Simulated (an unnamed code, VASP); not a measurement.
# TiTe2: VASP beside the unnamed code

One calculation is typed for both programs; each brings its own data sets. How far apart do they land? The cell is taken from a series of runs on this material, whose earlier steps may have relaxed, scaled, displaced or heated it; both programs get it as it stands.

Main program and level: unnamed code; plane waves, with VASP 6.6.1 beside it; PBE.

### Step 1. The starting structure

The cell holds 3 atoms: 1 Ti and 2 Te. Its edges and angles: a = 3.673 Å, b = 3.729 Å, c = 31.000 Å, α = 90.0°, β = 90.0°, γ = 119.5°. Vacuum lies along c.

### Step 2. The unnamed code: zone-centre phonons, PBE, pair 1

The unnamed code runs on its PAW soft_1 files.

Second derivatives magnify differences that forces hide, and they need a tight electronic threshold.

input.yaml

```yaml
crystal:
  lattice:
    - [3.6729112144, 0.0, 0.0]
    - [-1.8364556072, 3.2457494057, 0.0]
    - [0.0, 0.0, 31.0]
  atoms:
    - { symbol: Ti, position: [0.3356562825, 0.6713125649, 0.3225806452] }
    - { symbol: Te, position: [0.6655051921, 0.3310103841, 0.380582819] }
    - { symbol: Te, position: [0.6655051921, 0.3310103841, 0.2645784713] }
  periodic: [true, true, false]
kpoints:
  mp_grid: { grid: [12, 12, 1] }
hamiltonian:
  xc: pbe
  pseudopotentials: { kind: paw, paw: { folder: soft_1 } }
scf:
  occupations: { method: gaussian, width: 0.01 }
output:
  eigenvalues: true
phonons:
  method: dfpt
```

Started as:

```
dft run input.yaml --threads 4 --pin off --max-ram 16384MiB --backend cpu --events-out ev --progress --plain --runs-dir out
```

Numbers of over 12 decimals in the logs are rounded to 6 here.

Output:

```text
Warning: crystal.symmetry: narrowed to the stabiliser of the run's FFT grids — unitary ops 4 → 2. A phonons.method: dfpt run fills in the rows of the dynamical matrix that it does not solve by its symmetry operations, which is exact only for operations that map its FFT grids onto themselves: filled in by any other, the frequencies could depend on the order in which like atoms are typed, or, by more than the grids' own error, on where the crystal sits among the grids' points. Excluded: 2 operations. The run can therefore solve more perturbations, solve them on more k-points, or both, and cost more. [rest of the remark cut]
Engine: dft, aarch64-unknown-linux-gnu
Pseudopotentials: kind: paw
Pseudopotential: Ti, paw, valence charge 12, recommended cutoff 420 eV (normal), soft_1/Ti.paw
Pseudopotential: Te, paw, valence charge 16, recommended cutoff 420 eV (normal), soft_1/Te.paw
Functional definition: PBE
  parameter kappa = 0.804
  parameter beta = 0.066725
  exchange = pbe_x(kappa = kappa, mu = beta*pi^2/3)
  correlation = pbe_c(beta = beta)
Crystal: 3 atoms, lattice volume = 369.562 Å³
Basis set: ecut = 420 eV, 7243 PW (Γ), exchange–correlation on 50×50×432 points (8 copies of the dense FFT grid, shifted against one another)
Bands: 27, of which v1, the nominal top of the filled ones, is band 22 counted from 1 (21 counted from 0)
Symmetry: 4 space group operations
k-points: 43 of 144 (irreducible under 2 space group operations, time reversal used)
Non-local potential: Ti, projectors of the file, l = 0: 3, l = 1: 2, l = 2: 3, l = 3: 1
Non-local potential: Te, projectors of the file, l = 0: 2, l = 1: 2, l = 2: 2, l = 3: 1
PAW form: soft (Blöchl's): semilocal exchange-correlation on the pseudo side does not see the compensation charge
PAW one-centre angular grid: Ti, 590 points (default); XC on 64 Gauss nodes
PAW one-centre angular grid: Te, 590 points (default); XC on 64 Gauss nodes
Initial density: superposition of atomic densities (neutral atoms: chi_scale 0, normalization atom)
Initial wavefunctions: pseudopotential atomic-orbital guess
Functional: x = pbe(κ = 0.804, μ = 0.219515), c = pbe(β = 0.066725)
SCF iter   1: F=—  HF=-16461.817722 eV  |F-HF|=—  |Δ(HF+E_count)|=         —  Δρ=1.43e-2  dr2=1.46e0  ethr=3.10e-3  ⟨swp⟩=16.2  Hψ=8504  notcnv=0
preconditioner: auto → LDOS  [insulator: Δε(μ)=0.048 eV  Ē_g=6.183 eV  σ=0.010 eV  W_gap=0.64  n_scr=18 (ndim 8)  ℏωp=7.7 eV  f_vac=0.744  D(μ)=2.14/eV (n_scr^D=10)  ε∞_Penn≈2.6  β→1.0]
SCF iter   2: F=—  HF=-16461.771598 eV  |F-HF|=—  |Δ(HF+E_count)|=   4.61e-2  Δρ=9.44e-3  dr2=1.63e0  ethr=3.10e-3  ⟨swp⟩=4.4  Hψ=3303  notcnv=0  defer=41
SCF iter   3: F=—  HF=-16461.545185 eV  |F-HF|=—  |Δ(HF+E_count)|=   2.26e-1  Δρ=2.68e-3  dr2=6.66e-2  ethr=3.10e-3  ⟨swp⟩=4.3  Hψ=2595  notcnv=0  defer=41
SCF iter   4: F=—  HF=-16461.537665 eV  |F-HF|=—  |Δ(HF+E_count)|=   7.52e-3  Δρ=1.10e-3  dr2=6.93e-3  ethr=1.51e-4  ⟨swp⟩=3.5  Hψ=2321  notcnv=0  defer=41
SCF iter   5: F=—  HF=-16461.537093 eV  |F-HF|=—  |Δ(HF+E_count)|=   5.72e-4  Δρ=3.72e-4  dr2=4.46e-4  ethr=1.58e-5  ⟨swp⟩=4.2  Hψ=2652  notcnv=0  defer=41
SCF iter   6: F=—  HF=-16461.537127 eV  |F-HF|=—  |Δ(HF+E_count)|=   3.44e-5  Δρ=1.04e-4  dr2=3.06e-5  ethr=1.01e-6  ⟨swp⟩=3.5  Hψ=2723  notcnv=0  defer=41
SCF iter   7: F=—  HF=-16461.537166 eV  |F-HF|=—  |Δ(HF+E_count)|=   3.92e-5  Δρ=3.76e-5  dr2=8.14e-6  ethr=6.95e-8  ⟨swp⟩=3.5  Hψ=2378  notcnv=0  defer=41
SCF iter   8: F=—  HF=-16461.537169 eV  |F-HF|=—  |Δ(HF+E_count)|=   2.24e-6  Δρ=8.23e-6  dr2=3.50e-7  ethr=1.85e-8  ⟨swp⟩=3.7  Hψ=2359  notcnv=0  defer=41
SCF iter   9: F=—  HF=-16461.537228 eV  |F-HF|=—  |Δ(HF+E_count)|=   5.96e-5  Δρ=2.36e-6  dr2=2.38e-8  ethr=7.96e-10  ⟨swp⟩=3.8  Hψ=2481  notcnv=0  defer=41
SCF iter  10: F=—  HF=-16461.537228 eV  |F-HF|=—  |Δ(HF+E_count)|=   4.13e-8  Δρ=8.02e-7  dr2=2.65e-9  ethr=5.41e-11  ⟨swp⟩=2.9  Hψ=2279  notcnv=0  defer=41
SCF iter  11: F=—  HF=-16461.537228 eV  |F-HF|=—  |Δ(HF+E_count)|=   5.83e-9  Δρ=1.62e-7  dr2=8.87e-11  ethr=6.02e-12  ⟨swp⟩=3.0  Hψ=2377  notcnv=0  defer=41
SCF iter  12: F=-16461.537228 eV  HF=-16461.537228 eV  |F-HF|=3.24e-10  |Δ(HF+E_count)|=   1.41e-9  Δρ=4.75e-8  dr2=7.81e-12  ethr=1.00e-12  ⟨swp⟩=21.5  Hψ=8870  notcnv=0
SCF 1 converged in 12 iterations: F = -16461.537228 eV  dr2 = 7.81e-12
  greatest PAW one-centre occupation: 0.999 electrons in one spin orbital (limit 2), on the Ti atom at site 0 (counted from 0), in its partial waves of l = 0
DFPT response loops at Γ: preconditioner auto → none (partly filled bands, converged f_vac=0.749); β = 0.50; Broyden in place of MSR1
SCF converged after 12 iterations
Free energy (F): -16461.537228 eV
Harris-Foulkes:  -16461.537228 eV  (|F-HF|=3.24e-10)
Internal energy: -16461.537122 eV  (E = F + TS)
E sigma→0 (E₀):  -16461.537175 eV
Entropy (-TS):   -0.000106 eV (-0.035 meV/atom)
Fermi energy:    -5.152504 eV
--- Per-component energies (eV) ---
  E_band       = -1329.852976
  E_kinetic    = 624.240200
  E_local      = -90688.094309  (includes V_loc(G=0)·N_el)
  E_nonlocal   = 193.654246
  E_hartree    = 44928.228625
  E_xc         = -360.384819
  E_vxc        = -348.378457  (∫ρ·V_xc dr)
  E_paw        = -10385.885205  (= ΣΔE_a)
  E_vpaw       = -967.732230  (= ΣTr[D̂ρ^β])
  E_aug_tail   = 0.000107  (compensation charges beyond the density's cutoff)
  E_ewald      = 39226.704032
  E_smearing   = -0.000106  (= −TS)
  E_closure    = -0.000000  (closes the sum)
  Σ components = -16461.537228   (vs F -16461.537228, Δ=0.00e0)
--- Band table (eV; the first three rows and the last of 43) ---
  k-point 0: bands = [... 18 lower, -5.9892, -5.8721, -5.2896, -5.1323, -4.4302, -2.3939, -2.3693, -2.3374, ... 1 higher]
  k-point 1: bands = [... 18 lower, -6.2423, -5.8379, -5.4044, -5.2431, -4.4620, -2.6889, -2.6755, -2.3118, ... 1 higher]
  k-point 2: bands = [... 18 lower, -6.5768, -5.7554, -5.7443, -5.5138, -4.6012, -3.1491, -2.9883, -2.6583, ... 1 higher]
  k-point 42: bands = [... 18 lower, -7.8092, -7.3189, -7.2177, -5.9016, -4.6700, -3.3909, -3.2807, -2.9104, ... 1 higher]
--- Phonons (Γ-DFPT): 9 representative perturbations + reference, on 43 of 144 k-points (Σ response iterations 51) ---
  ASR residual: 1.375e-4 → 0.000e0 eV/Å²; symmetrization residual: 5.008e-5 eV/Å²
  The last average, over the group as it would stand without the narrowing to the FFT grids, took up to 7.341e-6 eV/Å² of the zone centre's force constants
  ASR residual per site (eV/Å²): 1.38e-4 3.35e-5 4.32e-5
  Γ frequencies (cm⁻¹): 0.00 0.00 0.00 56.47 61.95 147.38 152.13 188.22 259.81
  non-analytic LO–TO correction: not included (Born effective charges unavailable; polar crystals: no LO–TO splitting at Γ)
```

Elapsed: 2.8 min, on 4 threads of Arm Neoverse V1, shared host; peak memory 1.8 GiB.

In the SCF lines HF is the Harris–Foulkes energy and dr2 the Hartree energy of the density residual, in eV; the loop may stop once dr2 is under the threshold and the program's other checks hold. Hψ counts applications of the Hamiltonian.

(Continued in part 2 of 3.)

[Lines on the potential files, build, host, timing and source positions are cut from VASP's logs without a mark.]

[Logs are printed without paths, hosts, clocks, repeated set-up lines and the standing remarks that a program may print on its own settings, such as how far it seeks lower states.]

[Hosts, paths, dates, database ids (printed as entryN), source tags and the programs' standing remarks are cut or masked in the printed files.]

[VASP runs that did not converge can be left out without a line of their own.]
